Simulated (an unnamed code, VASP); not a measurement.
## CdCl2 in two plane-wave programs

Aim: how closely do two programs agree when they are given the same cell, functional and k mesh? The cell is taken from a series of VASP runs on this material, whose earlier steps may have relaxed, scaled or displaced it; both programs get it as it stands. Valence electrons are named where the data sets of a main pair hold unlike numbers.

Main program and level: unnamed code; plane waves, with VASP 6.6.1 beside it; LDA and LDA, spin-orbit coupling.

### Step 1. Starting point

It takes space group P-1 (No. 2, triclinic). Conventional cell: a = 3.858 Å, b = 3.858 Å, c = 6.217 Å, α = 83.27°, β = 84.05°, γ = 60.22°. Cd has 6 Cl at 2.62 Å nearest. Nearest to Cl lie 3 Cd at 2.62 Å. Farther neighbours and most contacts between anions are not listed.

Structure file:

```cif
data_structure
_symmetry_space_group_name_H-M 'P-1'
_symmetry_Int_Tables_number 2
_cell_length_a 3.8576
_cell_length_b 3.8579
_cell_length_c 6.2169
_cell_angle_alpha 83.265
_cell_angle_beta 84.048
_cell_angle_gamma 60.219
_cell_volume 79.64
loop_
_atom_site_label
_atom_site_type_symbol
_atom_site_symmetry_multiplicity
_atom_site_Wyckoff_symbol
_atom_site_fract_x
_atom_site_fract_y
_atom_site_fract_z
_atom_site_occupancy
Cd1 Cd 1 e 0.50000 0.50000 0.00000 1
Cl1 Cl 2 i 0.81198 0.80195 0.22412 1
```

### Step 2. VASP: band structure, LDA

Levels along a path test the potential and the projectors away from the mesh points.

Lines of VASP's logs that name or quote its potential files are left out.

The input, INCAR:

```
SYSTEM = CdCl2
PREC = Accurate
ENCUT = 400
EDIFF = 1E-06
NELM = 100
ISMEAR = 0
SIGMA = 0.02
LREAL = .FALSE.
ALGO = Normal
GGA = CA
NBANDS = 26
LORBIT = 11
LWAVE = .FALSE.
LCHARG = .FALSE.
KPAR = 4
ISIF = 2
```

The input, POSCAR:

```
CdCl2
1.0
    3.8576180000      0.0000000000      0.0000000000
    1.9161800000      3.3483750000      0.0000000000
    0.6446740000      0.4710960000      6.1654530000
Cd Cl
1 2
Direct
    0.5000000000      0.5000000000      0.0000000000
    0.8119801272      0.8019492621      0.2241240807
    0.1880198728      0.1980507379      0.7758759193
```

The input, KPOINTS:

```
Automatic mesh
0
Gamma
12 12 6
0 0 0
```

The input, KPOINTS_OPT:

```
Line mode
24
Line-mode
Reciprocal
  0.00000000   0.00000000   0.50000000 X
  0.00000000   0.00000000   0.00000000 GAMMA

  0.00000000   0.00000000   0.00000000 GAMMA
  0.50000000   0.00000000   0.00000000 Y

  0.50000000   0.00000000   0.50000000 L
  0.00000000   0.00000000   0.00000000 GAMMA

  0.00000000   0.00000000   0.00000000 GAMMA
  0.00000000   0.50000000   0.00000000 Z

  0.00000000   0.50000000   0.50000000 N
  0.00000000   0.00000000   0.00000000 GAMMA

  0.00000000   0.00000000   0.00000000 GAMMA
  0.50000000   0.50000000   0.00000000 M

  0.50000000   0.50000000   0.50000000 R
  0.00000000   0.00000000   0.00000000 GAMMA
```

Potentials, in the order of the species: Cd and Cl (LDA family, release 64).

On the command line:

```bash
$ mpirun -np 4 vasp_std
```

Numbers of over 12 decimals in the logs are rounded to 6 here.

Log:

```text
[banner, memory and clock lines left out]
running    4 mpi-ranks, on    1 nodes
 distrk:  each k-point on    1 cores,    4 groups
 distr:  one band on    1 cores,    1 groups

 POSCAR found type information on POSCAR CdCl
 POSCAR found :  2 types and       3 ions
 LDA part: xc-table for (Slater(with rela. corr.)+CA(PZ))
 , standard interpolation
 POSCAR, INCAR and KPOINTS ok, starting setup
 FFT: planning ... GRIDC
 FFT: planning ... GRID_SOFT
 FFT: planning ... GRID
 WAVECAR not read
 entering main loop
       N       E                     dE             d eps       ncg     rms          rms(c)
DAV:   1     0.155471130204E+03    0.15547E+03   -0.10489E+04 22736   0.729E+02
DAV:   2    -0.815780024943E+00   -0.15629E+03   -0.14899E+03 27416   0.214E+02
DAV:   3    -0.971177965556E+01   -0.88960E+01   -0.88552E+01 27960   0.525E+01
DAV:   4    -0.978991475471E+01   -0.78135E-01   -0.78112E-01 28032   0.501E+00
DAV:   5    -0.979109365975E+01   -0.11789E-02   -0.11788E-02 28466   0.610E-01    0.861E+00
DAV:   6    -0.925353075613E+01    0.53756E+00   -0.64625E-01 26946   0.986E+00    0.697E+00
DAV:   7    -0.920084173823E+01    0.52689E-01   -0.21956E-01 27794   0.292E+00    0.308E+00
DAV:   8    -0.919435763753E+01    0.64841E-02   -0.49230E-02 27504   0.197E+00    0.525E-01
DAV:   9    -0.919378222096E+01    0.57542E-03   -0.44107E-03 28056   0.767E-01    0.215E-01
DAV:  10    -0.919373822026E+01    0.44001E-04   -0.37064E-04 27292   0.128E-01    0.424E-02
DAV:  11    -0.919373403804E+01    0.41822E-05   -0.11175E-04 27776   0.987E-02    0.292E-02
DAV:  12    -0.919373438083E+01   -0.34279E-06   -0.13122E-05 26908   0.243E-02    0.798E-03
DAV:  13    -0.919373457845E+01   -0.19762E-06   -0.16806E-06 26020   0.119E-02
   1 F= -.91937346E+01 E0= -.91937346E+01  d E =-.218067E-32
 Start KPOINTS_OPT (optional k-point list driver)
k-point batch [1-168\168]
       N       E                     dE             ncg
DAV:   1     0.133111386197E+05   -0.54830E+05     8792
DAV:   2    -0.131130992188E+05   -0.26424E+05    10492
DAV:   3    -0.146341173150E+05   -0.15210E+04    10540
DAV:   4    -0.146477592370E+05   -0.13642E+02    10844
DAV:   5    -0.146479636935E+05   -0.20446E+00    10794
DAV:   6    -0.146479678563E+05   -0.41627E-02    10794
DAV:   7    -0.146479679533E+05   -0.96998E-04    10726
DAV:   8    -0.146479679553E+05   -0.20400E-05     8208
DAV:   9    -0.146479679556E+05   -0.31486E-06     6874
```

Hardware: 4 MPI ranks of Intel Xeon 6975P-C (Granite Rapids), shared host.

From OUTCAR (step 2):

```text
ion  position               nearest neighbor table
   1  0.500  0.500  0.000-   2 2.62   3 2.62   3 2.62   2 2.62   2 2.62   3 2.62
   2  0.812  0.802  0.224-   1 2.62   1 2.62   1 2.62
   3  0.188  0.198  0.776-   1 2.62   1 2.62   1 2.62

  LATTYP: Found a triclinic cell.
 ALAT       =     3.8578959205
 B/A-ratio  =     2.4168050956
 C/A-ratio  =     4.4220188651
 COS(alpha) =     0.0009748485
 COS(beta)  =     0.6500702046
 COS(gamma) =     0.7493429965

 Subroutine GETGRP returns: Found  2 space group operations
 (whereof  2 operations were pure point group operations)

The static configuration has the point symmetry S_2 .

 Found    436 irreducible k-points:

   k-points           NKPTS =    436   k-points in BZ     NKDIM =    436   number of bands    NBANDS=     26

   dimension x,y,z NGX =    28 NGY =   28 NGZ =   42
   dimension x,y,z NGXF=    56 NGYF=   56 NGZF=   84

   ENCUT  =  400.0 eV  29.40 Ry    5.42 a.u.   6.29  6.29 10.14*2*pi/ulx,y,z

   NELECT =      26.0000    total number of electrons

 k-points in reciprocal lattice and weights: Automatic mesh
   0.00000000  0.00000000  0.00000000       0.001
   0.08333333  0.00000000 -0.00000000       0.002
   0.16666667  0.00000000 -0.00000000       0.002
   0.25000000 -0.00000000 -0.00000000       0.002
   0.33333333  0.00000000 -0.00000000       0.002
   0.41666667 -0.00000000 -0.00000000       0.002
   0.50000000 -0.00000000 -0.00000000       0.001
   0.00000000  0.08333333  0.00000000       0.002
   0.08333333  0.08333333 -0.00000000       0.002
[...]
0.41666667  0.50000000  0.50000000       0.002
   0.50000000  0.50000000  0.50000000       0.001

 average (electrostatic) potential at core
       1 -41.0166       2 -98.4858       3 -98.4858

 E-fermi :  -0.8490

 k-point     1 :       0.0000    0.0000    0.0000
  band No.  band energies     occupation
    ...
      9      -1.7172      2.00000
     10      -1.6746      2.00000
     11      -1.2704      2.00000
     12      -1.1450      2.00000
     13      -1.0785      2.00000
     14       2.3892      0.00000
     15       4.9351      0.00000
     16       7.9030      0.00000
     17       7.9984      0.00000
     18       8.8266      0.00000
    ...

 k-point     2 :       0.0833    0.0000   -0.0000
  band No.  band energies     occupation
    ...
      9      -1.9168      2.00000
     10      -1.7686      2.00000
     11      -1.3178      2.00000
     12      -1.2195      2.00000
     13      -1.0914      2.00000
     14       2.6445      0.00000
     15       5.1872      0.00000
     16       7.4424      0.00000
     17       8.0854      0.00000
     18       9.1133      0.00000
    ...

 k-point     3 :       0.1667    0.0000   -0.0000
  band No.  band energies     occupation
    ...
      9      -2.3958      2.00000
     10      -1.9475      2.00000
     11      -1.6716      2.00000
     12      -1.2278      2.00000
     13      -1.0897      2.00000
     14       3.2286      0.00000
     15       5.7566      0.00000
     16       6.8382      0.00000
     17       8.3732      0.00000
     18       9.2417      0.00000
    ...

  Total       -1.0935312     -1.1278649     -0.5418551      0.0257521     -0.0007616      0.0005123
  in kB      -22.0000399    -22.6907774    -10.9012280      0.5180902     -0.0153213      0.0103064
  external PRESSURE =     -18.5306818 kB  Pullay stress =       0.0000000 kB

  energy-cutoff  :      400.00
  volume of cell :       79.64
      direct lattice vectors                 reciprocal lattice vectors
     3.857618000  0.000000000  0.000000000     0.259227326 -0.148348443 -0.015770254
     1.916180000  3.348375000  0.000000000     0.000000000  0.298652331 -0.022819721
     0.644674000  0.471096000  6.165453000     0.000000000  0.000000000  0.162194084

 POSITION                                       TOTAL-FORCE (eV/Angst)
 -----------------------------------------------------------------------------------
      2.88690      1.67419      0.00000        -0.000000     -0.000000      0.000000
      4.81348      2.79081      1.38183        -0.002151      0.002321     -0.001742
      1.60500      1.02866      4.78363         0.002151     -0.002321      0.001742
 -----------------------------------------------------------------------------------
    total drift:                                0.000000      0.000000      0.000000

  FREE ENERGIE OF THE ION-ELECTRON SYSTEM (eV)
  ---------------------------------------------------
  free  energy   TOTEN  =        -9.1937345785 eV

  energy  without entropy=       -9.1937345785  energy(sigma->0) =       -9.19373458

 total charge
# of ion       s       p       d       tot
------------------------------------------
    1        0.349   0.258   9.606  10.213
    2        1.599   3.477   0.000   5.077
    3        1.599   3.477   0.000   5.077
--------------------------------------------------
tot          3.548   7.213   9.606  20.367

[... 3 further parts left out ...]
```

The run ends at a pressure of -1.85 GPa, with forces up to 0.0036 eV/Å.

### Step 3. The unnamed code: band structure, LDA

The unnamed code runs on its default PAW (the set named soft_2) files.

The same cell, functional (in two slightly different forms), mesh and smearing now go to the unnamed code, which takes its cutoff from its data sets.

The input, input.yaml:

```yaml
crystal:
  lattice:
    - [3.857618, 0.0, 0.0]
    - [1.91618, 3.348375, 0.0]
    - [0.644674, 0.471096, 6.165453]
  atoms:
    - { symbol: Cd, position: [0.5, 0.5, 0.0] }
    - { symbol: Cl, position: [0.8119801272, 0.8019492621, 0.2241240807] }
    - { symbol: Cl, position: [0.1880198728, 0.1980507379, 0.7758759193] }
hamiltonian:
  xc: lda
  pseudopotentials: { kind: paw }
kpoints:
  mp_grid: { grid: [12, 12, 6] }
  band_path:
    path:
      - [0.0, 0.0, 0.5]
      - [0.0, 0.0, 0.3913]
      - [0.0, 0.0, 0.26087]
      - [0.0, 0.0, 0.13043]
      - [0.0, 0.0, 0.0]
      - [0.08696, 0.0, 0.0]
      - [0.21739, 0.0, 0.0]
      - [0.34783, 0.0, 0.0]
      - [0.47826, 0.0, 0.0]
      - [0.43478, 0.0, 0.43478]
      - [0.30435, 0.0, 0.30435]
      - [0.17391, 0.0, 0.17391]
      - [0.04348, 0.0, 0.04348]
      - [0.0, 0.04348, 0.0]
      - [0.0, 0.17391, 0.0]
      - [0.0, 0.30435, 0.0]
      - [0.0, 0.43478, 0.0]
      - [0.0, 0.47826, 0.47826]
      - [0.0, 0.34783, 0.34783]
      - [0.0, 0.21739, 0.21739]
      - [0.0, 0.08696, 0.08696]
      - [0.0, 0.0, 0.0]
      - [0.13043, 0.13043, 0.0]
      - [0.26087, 0.26087, 0.0]
      - [0.3913, 0.3913, 0.0]
      - [0.5, 0.5, 0.0]
      - [0.3913, 0.3913, 0.3913]
      - [0.26087, 0.26087, 0.26087]
      - [0.13043, 0.13043, 0.13043]
      - [0.0, 0.0, 0.0]
    npoints: 1
scf:
  occupations: { method: gaussian, width: 0.02 }
  n_extra_bands: 7
output:
  forces: true
  stress: true
  eigenvalues: true
  write_density: true
  write_potential: true
  elf: true
  volumetric_format: npy
```

On the command line:

```bash
$ dft run input.yaml --threads 2 --pin off --max-ram 4608MiB --backend cpu --events-out ev --progress --plain --runs-dir out
```

Log:

```text
scf.n_extra_bands = 7 over 17 filled bands (N_el = 34.0): the run solves 24 bands
Engine: dft, aarch64-unknown-linux-gnu
Pseudopotentials: kind: paw
Pseudopotential: Cd, paw, valence charge 20, recommended cutoff 420 eV (normal), Cd.paw
Pseudopotential: Cl, paw, valence charge 7, recommended cutoff 420 eV (normal), Cl.paw
Functional definition: SPW92
  exchange = slater_x
  correlation = pw_c
Crystal: 3 atoms, lattice volume = 79.638 Å³
Basis set: ecut = 420 eV, 1573 PW (Γ)
Bands: 24, of which v1, the nominal top of the filled ones, is band 17 counted from 1 (16 counted from 0)
Symmetry: 2 space group operations
Space group: P-1 (ITA 2), of the structure as read, at distance tolerance 4.3e-5 Å
k-points: 436 of 864
Non-local potential: Cd, projectors of the file, l = 0: 3, l = 1: 2, l = 2: 2, l = 3: 1
Non-local potential: Cl, projectors of the file, l = 0: 2, l = 1: 2, l = 2: 2
PAW form: soft (Blöchl's): semilocal exchange-correlation on the pseudo side does not see the compensation charge
PAW frozen core: Cd, regenerated for the run's functional, and the local potential with it (the file was generated under x = pbe(κ = 0.804, μ = 0.219515), c = pbe(β = 0.066725))
PAW frozen core: Cl, regenerated for the run's functional, and the local potential with it (the file was generated under x = pbe(κ = 0.804, μ = 0.219515), c = pbe(β = 0.066725))
PAW one-centre angular grid: Cd, 590 points (default); XC on 64 Gauss nodes
PAW one-centre angular grid: Cl, 110 points (default); XC on 64 Gauss nodes
Initial density: superposition of atomic densities (neutral atoms: chi_scale 0, normalization atom), corrected by the library's trained network
Initial wavefunctions: pseudopotential atomic-orbital guess
Functional: x = slater, c = lda
SCF iter   1: F=—  HF=-10209.167436 eV  |F-HF|=—  |Δ(HF+E_count)|=         —  Δρ=8.25e-3  dr2=4.89e-2  ethr=1.77e-3  ⟨swp⟩=6.2  Hψ=49313  notcnv=0  defer=6
preconditioner: auto → Resta (q_TF=auto, 2.367 Å⁻¹)  ε∞=3.4  [insulator: Δε(μ)=3.298 eV  Ē_g=13.747 eV  σ=0.020 eV  W_gap=1.00  n_scr=22 (ndim 8)  ℏωp=21.2 eV  f_vac=0.202  D(μ)=0.00/eV (n_scr^D=0)  ε∞_Penn≈3.4]
SCF iter   2: F=—  HF=-10209.153004 eV  |F-HF|=—  |Δ(HF+E_count)|=   1.44e-2  Δρ=3.46e-3  dr2=7.87e-3  ethr=1.44e-4  ⟨swp⟩=3.0  Hψ=21096  notcnv=0  defer=702
SCF iter   3: F=—  HF=-10209.150760 eV  |F-HF|=—  |Δ(HF+E_count)|=   2.24e-3  Δρ=9.09e-4  dr2=4.39e-4  ethr=2.31e-5  ⟨swp⟩=2.6  Hψ=15969  notcnv=0  defer=703
SCF iter   4: F=—  HF=-10209.150701 eV  |F-HF|=—  |Δ(HF+E_count)|=   5.96e-5  Δρ=2.23e-4  dr2=4.37e-5  ethr=1.29e-6  ⟨swp⟩=2.8  Hψ=16355  notcnv=0  defer=703
SCF iter   5: F=—  HF=-10209.150684 eV  |F-HF|=—  |Δ(HF+E_count)|=   1.60e-5  Δρ=6.14e-5  dr2=3.77e-6  ethr=1.29e-7  ⟨swp⟩=2.5  Hψ=16705  notcnv=0  defer=703
SCF iter   6: F=—  HF=-10209.150687 eV  |F-HF|=—  |Δ(HF+E_count)|=   2.63e-6  Δρ=9.56e-6  dr2=1.60e-7  ethr=1.11e-8  ⟨swp⟩=2.0  Hψ=12348  notcnv=0  defer=703
SCF iter   7: F=-10209.150687 eV  HF=-10209.150687 eV  |F-HF|=3.51e-10  |Δ(HF+E_count)|=   7.89e-8  Δρ=2.94e-6  dr2=8.72e-9  ethr=2.94e-10  ⟨swp⟩=12.9  Hψ=63847  notcnv=0
SCF 1 converged in 7 iterations: F = -10209.150687 eV  dr2 = 8.72e-9
  greatest PAW one-centre occupation: 1.000 electrons in one spin orbital (limit 2), on the Cd atom at site 0 (counted from 0), in its partial waves of l = 0
NSCF: frozen V_eff on 30 k-points
SCF converged after 7 iterations
Free energy (F): -10209.150687 eV
Harris-Foulkes:  -10209.150687 eV  (|F-HF|=3.51e-10)
Internal energy: -10209.150687 eV  (E = F + TS)
E sigma→0 (E₀):  -10209.150687 eV
Fermi energy:    4.551752 eV
--- Per-component energies (eV) ---
  E_band       = -600.259858
  E_kinetic    = 825.946137
  E_local      = -5412.048746  (includes V_loc(G=0)·N_el)
  E_nonlocal   = 103.242458
  E_hartree    = 2442.518369
  E_xc         = -385.719189
  E_vxc        = -462.159575  (∫ρ·V_xc dr)
  E_paw        = -5199.404156  (= ΣΔE_a)
  E_vpaw       = -540.276746  (= ΣTr[D̂ρ^β])
  E_aug_tail   = 0.000210  (compensation charges beyond the density's cutoff)
  E_ewald      = -2584.833323
  E_core_change = 1.147552  (= ΣΔE_core)
  E_smearing   = -0.000000  (= −TS)
  E_closure    = -0.000000  (closes the sum)
  Σ components = -10209.150687   (vs F -10209.150687, Δ=0.00e0)
--- Forces (eV/Å), atoms counted from 1 ---
  atom   1  Cd     0.00000000     0.00000000     0.00000000
  atom   2  Cl    -0.00243822     0.00201561    -0.05622348
  atom   3  Cl     0.00243822    -0.00201561     0.05622348
  max |Σ_I F_I| component: 0.00e0 eV/Å
--- Stress (GPa, compression-positive) ---
       -2.300840       0.051417      -0.001974
        0.051417      -2.368062      -0.003626
       -0.001974      -0.003626      -1.077914
  P = ⅓ Tr σ = -1.9156 GPa (-19.156 kbar)
--- Band table (eV; the first three rows and the last of 436) ---
  k-point 0: bands = [... 13 lower, 2.1866, 2.5913, 2.7272, 2.7936, 6.2436, 8.7862, 11.7055, 11.8005, ... 3 higher]
  k-point 1: bands = [... 13 lower, 2.1623, 2.3972, 2.7541, 2.7889, 6.4555, 8.7700, 11.7052, 11.7699, ... 3 higher]
  k-point 2: bands = [... 13 lower, 2.1189, 2.1620, 2.7786, 2.8019, 6.8836, 8.7067, 11.7066, 11.7256, ... 3 higher]
  k-point 435: bands = [... 13 lower, 1.2507, 1.7519, 2.4624, 2.6840, 7.5664, 9.8579, 11.7564, 12.5808, ... 3 higher]
```

Wall time 26 s (2 threads of Arm Neoverse V1, shared host); peak memory 0.78 GiB; 52 s of CPU time.

In the SCF lines HF is the Harris–Foulkes energy and dr2 the Hartree energy of the density residual, in eV; the loop may stop once dr2 is under the threshold and the program's other checks hold. Hψ counts applications of the Hamiltonian.

### Step 4. Differences

Known differences besides the potentials themselves: the two LDA forms differ slightly; the data sets hold 34 valence electrons in the unnamed code (on its default PAW (the set named soft_2) files) and 26 in VASP; the cutoff is 420 eV in the unnamed code and 400 eV in VASP; VASP's log shows a relativistic correction to its local exchange, the unnamed code's none. Total energies have different zeros and are not compared.

The two programs side by side:

| quantity | unnamed code | VASP | difference |
| --- | --- | --- | --- |
| pressure (GPa) | -1.92 | -1.85 | -0.06 |
| gap over the path points (eV) | 3.409 | 3.428 | -0.018 |

Levels at points of the path, from each program's valence-band top (eV; 4 filled, then empty):

| k (reciprocal lattice) | unnamed code | VASP |
| --- | --- | --- |
| 0.000 0.000 0.500 | -0.73 -0.67 -0.06 -0.01 4.28 5.82 8.87 | -0.72 -0.66 -0.06 -0.01 4.30 5.83 8.94 |
| 0.000 0.000 0.391 | -0.73 -0.67 -0.06 -0.02 4.17 5.84 8.87 | -0.71 -0.66 -0.06 -0.02 4.19 5.86 8.94 |
| 0.000 0.000 0.261 | -0.68 -0.66 -0.05 -0.05 3.86 5.91 8.87 | -0.67 -0.65 -0.05 -0.05 3.88 5.92 8.94 |
| 0.000 0.000 0.130 | -0.66 -0.37 -0.09 -0.04 3.54 5.94 8.87 | -0.65 -0.36 -0.09 -0.04 3.56 5.96 8.94 |
| 0.000 0.000 0.000 | -0.65 -0.24 -0.11 -0.04 3.41 5.95 8.87 | -0.64 -0.23 -0.11 -0.04 3.43 5.97 8.94 |
| 0.087 0.000 0.000 | -0.75 -0.29 -0.19 -0.06 3.69 6.22 8.40 | -0.74 -0.29 -0.18 -0.05 3.70 6.25 8.45 |
| 0.217 0.000 0.000 | -1.06 -0.91 -0.19 -0.05 4.61 6.94 7.87 | -1.05 -0.90 -0.19 -0.05 4.63 6.96 7.90 |
| 0.348 0.000 0.000 | -1.44 -1.38 -0.23 -0.04 4.96 6.91 8.90 | -1.43 -1.37 -0.22 -0.04 4.99 6.94 8.94 |
| 0.478 0.000 0.000 | -1.62 -1.46 -0.28 -0.04 4.84 6.98 9.01 | -1.62 -1.46 -0.28 -0.04 4.87 7.02 9.05 |
| 0.435 0.000 0.435 | -1.56 -1.10 -0.15 -0.05 4.66 6.64 9.24 | -1.55 -1.10 -0.15 -0.05 4.68 6.67 9.32 |

The largest component of a force difference here is 54 meV/Å. Among the levels compared at these points, filled levels agree within 11 meV and empty ones within 71 meV.

### Step 5. What the set-up changes

Further runs change the set-up of one program: the unnamed code's method, potentials or start, or VASP's data sets, cutoff or form of LDA. The table gives the unnamed code less VASP for each quantity, since a change that brings one quantity closer may part another.

| run | r.m.s. force difference (meV/Å) | pressure (GPa) | gap over the path points (eV) |
| --- | --- | --- | --- |
| as above | 26 | -0.063 | -0.018 |
| cores kept as stored | 24 | -0.042 | -0.015 |
| unnamed code's larger PAW set (cutoff 900 eV) | 25 | -0.056 | -0.018 |

Wall times of the further runs, in the table's order: the unnamed code 22 s and the unnamed code 89 s, on 2 threads of Arm Neoverse V1, shared host.

(Continued in part 2 of 2.)

[Lines on the potential files, build, host, timing and source positions are cut from VASP's logs without a mark.]

[Logs are printed without paths, hosts, clocks, repeated set-up lines and the standing remarks that a program may print on its own settings, such as how far it seeks lower states.]

[Hosts, paths, dates, database ids (printed as entryN), source tags and the programs' standing remarks are cut or masked in the printed files.]

[VASP runs that did not converge can be left out without a line of their own.]
